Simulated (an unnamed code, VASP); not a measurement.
# V: VASP beside the unnamed code

Wanted: the spread between two codes on one cell, functional and k mesh. The cell is taken from a series of runs on this material, whose earlier steps may have relaxed, scaled, displaced or heated it; both programs get it as it stands.

Calculated with the unnamed code; plane waves, with VASP 6.6.1 beside it; PBE.

### Step 1. Starting point

The cell holds 5 atoms: 5 V. Its edges and angles: a = 2.964 Å, b = 2.964 Å, c = 35.880 Å, α = 90.0°, β = 90.0°, γ = 90.0°. Vacuum lies along c.

### Step 2. The unnamed code: zone-centre phonons, PBE

The unnamed code runs on its PAW soft_1 files.

Second derivatives magnify differences that forces hide, and they need a tight electronic threshold.

input.yaml

```yaml
crystal:
  lattice:
    - [2.9637090564, 0.0, 0.0]
    - [0.0, 2.9637090564, 0.0]
    - [0.0, 0.0, 35.87996608]
  atoms:
    - { symbol: V, position: [0.0, 0.0, 0.1860060095] }
    - { symbol: V, position: [0.5, 0.5, 0.2226029567] }
    - { symbol: V, position: [0.0, 0.0, 0.2653291249] }
    - { symbol: V, position: [0.5, 0.5, 0.3080552931] }
    - { symbol: V, position: [0.0, 0.0, 0.3446522403] }
  periodic: [true, true, false]
kpoints:
  mp_grid: { grid: [12, 12, 1] }
hamiltonian:
  xc: pbe
  pseudopotentials: { kind: paw, paw: { folder: soft_1 } }
scf:
  occupations: { method: methfessel_paxton, width: 0.2 }
output:
  eigenvalues: true
phonons:
  method: dfpt
  qmesh: [4, 4, 1]
  temperatures: { t_max: 1000, t_step: 50 }
  qpath:
    path: [[0.0, 0.0, 0.0], [0.0, 0.5, 0.0], [0.5, 0.5, 0.0], [0.0, 0.0, 0.0]]
    npoints: 10
```

Started as:

```bash
$ dft run input.yaml --threads 4 --pin off --max-ram 16384MiB --backend cpu --events-out ev --progress --plain --runs-dir out
```

Numbers of over 12 decimals in the logs are rounded to 6 here.

Output:

```text
Warning: crystal.symmetry: narrowed to the stabiliser of the run's FFT grids — unitary ops 16 → 8. A phonons.method: dfpt run fills in the rows of the dynamical matrix that it does not solve by its symmetry operations, which is exact only for operations that map its FFT grids onto themselves: filled in by any other, the frequencies could depend on the order in which like atoms are typed, or, by more than the grids' own error, on where the crystal sits among the grids' points. Excluded: 8 operations. The run can therefore solve more perturbations, solve them on more k-points, or both, and cost more. [rest of the remark cut]
Engine: dft, aarch64-unknown-linux-gnu
Pseudopotentials: kind: paw
Pseudopotential: V, paw, valence charge 13, recommended cutoff 420 eV (normal), soft_1/V.paw
Functional definition: PBE
  parameter kappa = 0.804
  parameter beta = 0.066725
  exchange = pbe_x(kappa = kappa, mu = beta*pi^2/3)
  correlation = pbe_c(beta = beta)
Crystal: 5 atoms, lattice volume = 315.154 Å³
Basis set: ecut = 420 eV, 5995 PW (Γ), exchange–correlation on 40×40×480 points (8 copies of the dense FFT grid, shifted against one another)
Bands: 39, of which v1, the nominal top of the filled ones, is band 33 counted from 1 (32 counted from 0)
Symmetry: 16 space group operations
k-points: 28 of 144 (irreducible under 8 space group operations)
Non-local potential: V, projectors of the file, l = 0: 3, l = 1: 2, l = 2: 3, l = 3: 1
PAW form: soft (Blöchl's): semilocal exchange-correlation on the pseudo side does not see the compensation charge
PAW one-centre angular grid: V, 590 points (default); XC on 64 Gauss nodes
Initial density: superposition of atomic densities (neutral atoms: chi_scale 0, normalization atom)
Initial wavefunctions: pseudopotential atomic-orbital guess
Functional: x = pbe(κ = 0.804, μ = 0.219515), c = pbe(β = 0.066725)
SCF iter   1: F=—  HF=-14566.865917 eV  |F-HF|=—  |Δ(HF+E_count)|=         —  Δρ=7.41e-2  dr2=9.39e1  ethr=3.10e-3  ⟨swp⟩=11.1  Hψ=6799  notcnv=0
preconditioner: auto → LDOS  [metal: Δε(μ)=0.081 eV  Ē_g=3.576 eV  σ=0.200 eV  W_gap=0.32  n_scr=22 (ndim 8)  ℏωp=10.5 eV  f_vac=0.717  D(μ)=3.57/eV (n_scr^D=16)  β→1.0]
SCF iter   2: F=—  HF=-14590.147242 eV  |F-HF|=—  |Δ(HF+E_count)|=    2.33e1  S|Δr|=    0.00e0  Δρ=2.33e-1  dr2=1.51e3  ethr=3.10e-3  ⟨swp⟩=9.6  Hψ=16864  notcnv=0  recentre
automatic band count: the SCF goes on with 45 bands, as 39 were too few: the levels above may hold too much charge
SCF iter   3: F=—  HF=-14562.404090 eV  |F-HF|=—  |Δ(HF+E_count)|=    2.77e1  S|Δr|=    0.00e0  Δρ=5.43e-2  dr2=5.62e1  ethr=3.10e-3  ⟨swp⟩=9.6  Hψ=6019  notcnv=0  defer=123
SCF iter   4: F=—  HF=-14561.719228 eV  |F-HF|=—  |Δ(HF+E_count)|=   6.85e-1  S|Δr|=    0.00e0  Δρ=3.20e-2  dr2=2.28e1  ethr=3.10e-3  ⟨swp⟩=7.6  Hψ=3473  notcnv=0  defer=96
[...]
SCF iter  16: F=—  HF=-14559.396383 eV  |F-HF|=—  |Δ(HF+E_count)|=   8.08e-5  S|Δr|=    0.00e0  Δρ=7.12e-6  dr2=2.59e-7  ethr=6.30e-9  ⟨swp⟩=2.9  Hψ=1873  notcnv=0  defer=72
SCF iter  17: F=—  HF=-14559.396383 eV  |F-HF|=—  |Δ(HF+E_count)|=   1.74e-8  S|Δr|=    0.00e0  Δρ=3.17e-6  dr2=9.55e-8  ethr=3.98e-10  ⟨swp⟩=3.6  Hψ=2334  notcnv=0  defer=72
SCF iter  18: F=—  HF=-14559.396383 eV  |F-HF|=—  |Δ(HF+E_count)|=   1.57e-8  S|Δr|=    0.00e0  Δρ=1.11e-6  dr2=5.52e-9  ethr=1.47e-10  ⟨swp⟩=2.4  Hψ=1636  notcnv=0  defer=72
SCF iter  19: F=—  HF=-14559.396383 eV  |F-HF|=—  |Δ(HF+E_count)|=   4.37e-9  S|Δr|=    0.00e0  Δρ=4.14e-7  dr2=1.01e-9  ethr=8.50e-12  ⟨swp⟩=4.0  Hψ=2279  notcnv=0  defer=73
SCF iter  20: F=—  HF=-14559.396383 eV  |F-HF|=—  |Δ(HF+E_count)|=   5.76e-9  S|Δr|=    0.00e0  Δρ=1.95e-7  dr2=2.86e-10  ethr=1.56e-12  ⟨swp⟩=3.2  Hψ=1929  notcnv=0  defer=72
SCF iter  21: F=-14559.396383 eV  HF=-14559.396383 eV  |F-HF|=2.62e-10  |Δ(HF+E_count)|=  6.51e-10  S|Δr|=    0.00e0  Δρ=2.52e-8  dr2=3.78e-12  ethr=1.00e-12  ⟨swp⟩=28.8  Hψ=13616  notcnv=0
SCF 1 converged in 21 iterations: F = -14559.396383 eV  dr2 = 3.78e-12
  greatest PAW one-centre occupation: 1.000 electrons in one spin orbital (limit 2), on the V atom at site 3 (counted from 0), in its partial waves of l = 0
phonons: the bands overlap, so this run is a metal and interpolates without the dipole-dipole term. If the crystal is really an insulator or semiconductor, its LO-TO splitting is missing
NSCF: frozen V_eff on 28 k-points
WARN: eigensolver did not converge (k=0): 1 band(s) unlocked after 3 eigensolves, warm-restarted (20 sweeps on the last) at ethr=1.76e-12 eV (storage-precision floor; scheduled 1.00e-12 eV) (lowest unlocked band 44, counted from 0; max residual 9.21e-6 eV among the unlocked bands, 9.21e-6 eV over every band; other slots of this pass that fall short are told together in one closing line; warning suppressed until the next SCF loop or pass starts)
NSCF: frozen V_eff on 49 k-points
DFPT response loops at q = (0, 0, 0) (fractional): preconditioner auto → none (partly filled bands, converged f_vac=0.728); β = 0.50; Broyden in place of MSR1
NSCF: frozen V_eff on 168 k-points
DFPT response loops at q = (0, 0.25, 0) (fractional): mixed as the last ones told, above
NSCF: frozen V_eff on 98 k-points
DFPT response loops at q = (0, -0.5, 0) (fractional): mixed as the last ones told, above
NSCF: frozen V_eff on 288 k-points
DFPT response loops at q = (0.25, 0.25, 0) (fractional): mixed as the last ones told, above
NSCF: frozen V_eff on 168 k-points
DFPT response loops at q = (0.25, -0.5, 0) (fractional): mixed as the last ones told, above
NSCF: frozen V_eff on 98 k-points
DFPT response loops at q = (-0.5, -0.5, 0) (fractional): mixed as the last ones told, above
SCF converged after 21 iterations
Stability not checked: this state was not tested for a lower state beside it, because cold or Methfessel-Paxton smearing, or corrected tetrahedra, fill the levels in a way that the test cannot read (fill_not_monotonic; see scf.lower_state_search)
Free energy (F): -14559.396383 eV
Harris-Foulkes:  -14559.396383 eV  (|F-HF|=2.62e-10)
Internal energy: -14559.407929 eV  (E = F + TS)
E sigma→0 (E₀):  -14559.399269 eV
Entropy (-TS):   0.011547 eV (2.309 meV/atom)
Fermi energy:    -3.768773 eV
Step filling:    the computed levels leave a gap of 0.0115 eV = 0.1 smearing widths at the electron count; against every level under it full and every level over it empty, smearing changes F+E_penalty+E_count by +6.120 meV and its σ→0 estimate by +3.234 meV
--- Per-component energies (eV) ---
  E_band       = -2052.982362
  E_kinetic    = 1476.854648
  E_local      = -291079.502825  (includes V_loc(G=0)·N_el)
  E_nonlocal   = 411.900331
  E_hartree    = 144462.372686
  E_xc         = -573.130186
  E_vxc        = -724.850486  (∫ρ·V_xc dr)
  E_paw        = -5628.138194  (= ΣΔE_a)
  E_vpaw       = -1062.135246  (= ΣTr[D̂ρ^β])
  E_aug_tail   = 0.005295  (compensation charges beyond the density's cutoff)
  E_ewald      = 136370.230316
  E_smearing   = 0.011547  (= −TS)
  E_closure    = 0.000000  (closes the sum)
  Σ components = -14559.396383   (vs F -14559.396383, Δ=0.00e0)
--- Band table (eV; the first three rows and the last of 28) ---
  k-point 0: bands = [... 29 lower, -3.6931, -3.4791, -3.4774, -3.4774, -3.3562, -3.3562, -3.1551, -3.0684, ... 8 higher]
  k-point 1: bands = [... 29 lower, -3.7210, -3.7141, -3.6438, -3.5147, -3.3732, -3.2925, -3.2402, -3.0351, ... 8 higher]
  k-point 2: bands = [... 29 lower, -4.1122, -3.9106, -3.7971, -3.6342, -3.4859, -3.4028, -2.9500, -2.7805, ... 8 higher]
  k-point 27: bands = [... 29 lower, -4.7933, -4.7933, -3.9371, -3.9371, -2.0838, -2.0518, -1.9210, -1.9210, ... 8 higher]
  ° read free of the cell's end (the report's vacuum.weakly_bound_levels)
--- Phonons (Γ-DFPT): 10 representative perturbations + reference (Σ response iterations 44) ---
  ASR residual: 3.499e-5 → 0.000e0 eV/Å²; symmetrization residual: 2.178e-5 eV/Å²
  The last average, over the group as it would stand without the narrowing to the FFT grids, took up to 6.140e-6 eV/Å² of the zone centre's force constants
  ASR residual per site (eV/Å²): 1.26e-5 3.49e-5 2.34e-5 3.50e-5 8.81e-6
  Γ frequencies (cm⁻¹): 0.00 0.00 0.00 53.33 53.33 106.21 106.21 148.66 212.54 212.54 244.78 288.71 288.71 290.06 292.32
--- Phonons (arbitrary-q DFPT): 6 irreducible q on the 4×4×1 mesh ---
  q = [0.0000, 0.0000, 0.0000] (star 1, of the zone-centre solve; hermiticity 3.84e-6, symmetrization 2.53e-12, taken by the last average 5.41e-7): -0.00 0.00 0.00 53.33 53.33 106.21 106.21 148.66 212.54 212.54 244.78 288.71 288.71 290.06 292.32
  q = [0.0000, 0.2500, 0.0000] (star 4, 15 solved perturbations on 84 of 144 k-point pairs; hermiticity 1.96e-6, symmetrization 3.45e-10, taken by the last average 2.55e-6): 65.18 67.59 103.52 107.41 117.59 128.60 170.73 208.86 220.87 229.00 248.30 266.96 269.66 271.54 287.51
  q = [0.0000, -0.5000, 0.0000] (star 2, 15 solved perturbations on 49 of 144 k-point pairs; hermiticity 1.18e-6, symmetrization 1.55e-7, taken by the last average 5.64e-7): 110.43 120.06 133.91 143.86 148.41 157.73 187.47 218.34 218.77 223.94 224.51 233.52 280.45 292.33 310.16
  q = [0.2500, 0.2500, 0.0000] (star 4, 10 solved perturbations in 1110 linear systems a pass and spin channel, the states on 144 of 144 k-point pairs; hermiticity 1.35e-6, symmetrization 2.34e-10, taken by the last average 5.64e-7): 87.77 117.36 130.44 133.14 159.37 161.69 183.76 209.29 211.74 244.21 248.24 262.57 272.78 276.46 294.94
  q = [0.2500, -0.5000, 0.0000] (star 4, 15 solved perturbations on 84 of 144 k-point pairs; hermiticity 2.17e-6, symmetrization 1.28e-7, taken by the last average 3.83e-7): 139.34 139.97 144.81 148.13 190.52 191.13 213.20 221.43 222.15 228.72 252.31 264.39 282.12 295.50 309.80
  q = [-0.5000, -0.5000, 0.0000] (star 1, 10 solved perturbations in 385 linear systems a pass and spin channel, the states on 49 of 144 k-point pairs; hermiticity 1.36e-6, symmetrization 4.52e-7, taken by the last average 3.91e-7): 160.31 160.31 165.88 165.88 192.89 195.31 204.87 230.41 230.41 230.76 232.21 280.79 280.79 308.38 308.38
  sum rule: each row above includes the acoustic sum rule's correction from the zone centre's row sums; it moved no ω² by more than (0.43 cm⁻¹)²
  mesh force constants: q→R imaginary residual 1.77e-18; ASR residual 3.499e-5 → 0.000e0 eV/Å²; symmetrization residual 3.553e-15 eV/Å²
  interpolated dispersion: 31 rows × 15 modes
  density of states and harmonic sums: on the 24×24×1 q-mesh, interpolated from the force constants of a 4×4×1 supercell (no non-analytic term)
  largest difference from the sums on the solved wave vectors: F 4.71e-2 eV, S 6.10e-5 and C_V 1.39e-5 eV/K
  zero-point energy: 0.184906 eV/cell   skipped modes (ω ≤ 0): 6, of them read as no rigid motion or as one in doubt: 3 (2.083e-2 modes/cell left out, lowest -8.15 cm⁻¹)   left out of the sums: 1.74e-3 of the cell's modes: C_V's classical limit lies that fraction below 3 k_B per atom; for a crystal, a wire or a layer, F and S can be off by more, and a phonons.interpolated_qmesh denser along its periods is the remedy for the sampling
```

Elapsed: 37 min, on 4 threads of Arm Neoverse V1, shared host; peak memory 4.2 GiB.

The column dr2 measures how far the density is from self-consistency, as an energy; F and HF (Harris–Foulkes) agree once it is small.

[end of part 1 of 3]

[Lines on the potential files, build, host, timing and source positions are cut from VASP's logs without a mark.]

[Logs are printed without paths, hosts, clocks, repeated set-up lines and the standing remarks that a program may print on its own settings, such as how far it seeks lower states.]

[Hosts, paths, dates, database ids (printed as entryN), source tags and the programs' standing remarks are cut or masked in the printed files.]

[VASP runs that did not converge can be left out without a line of their own.]
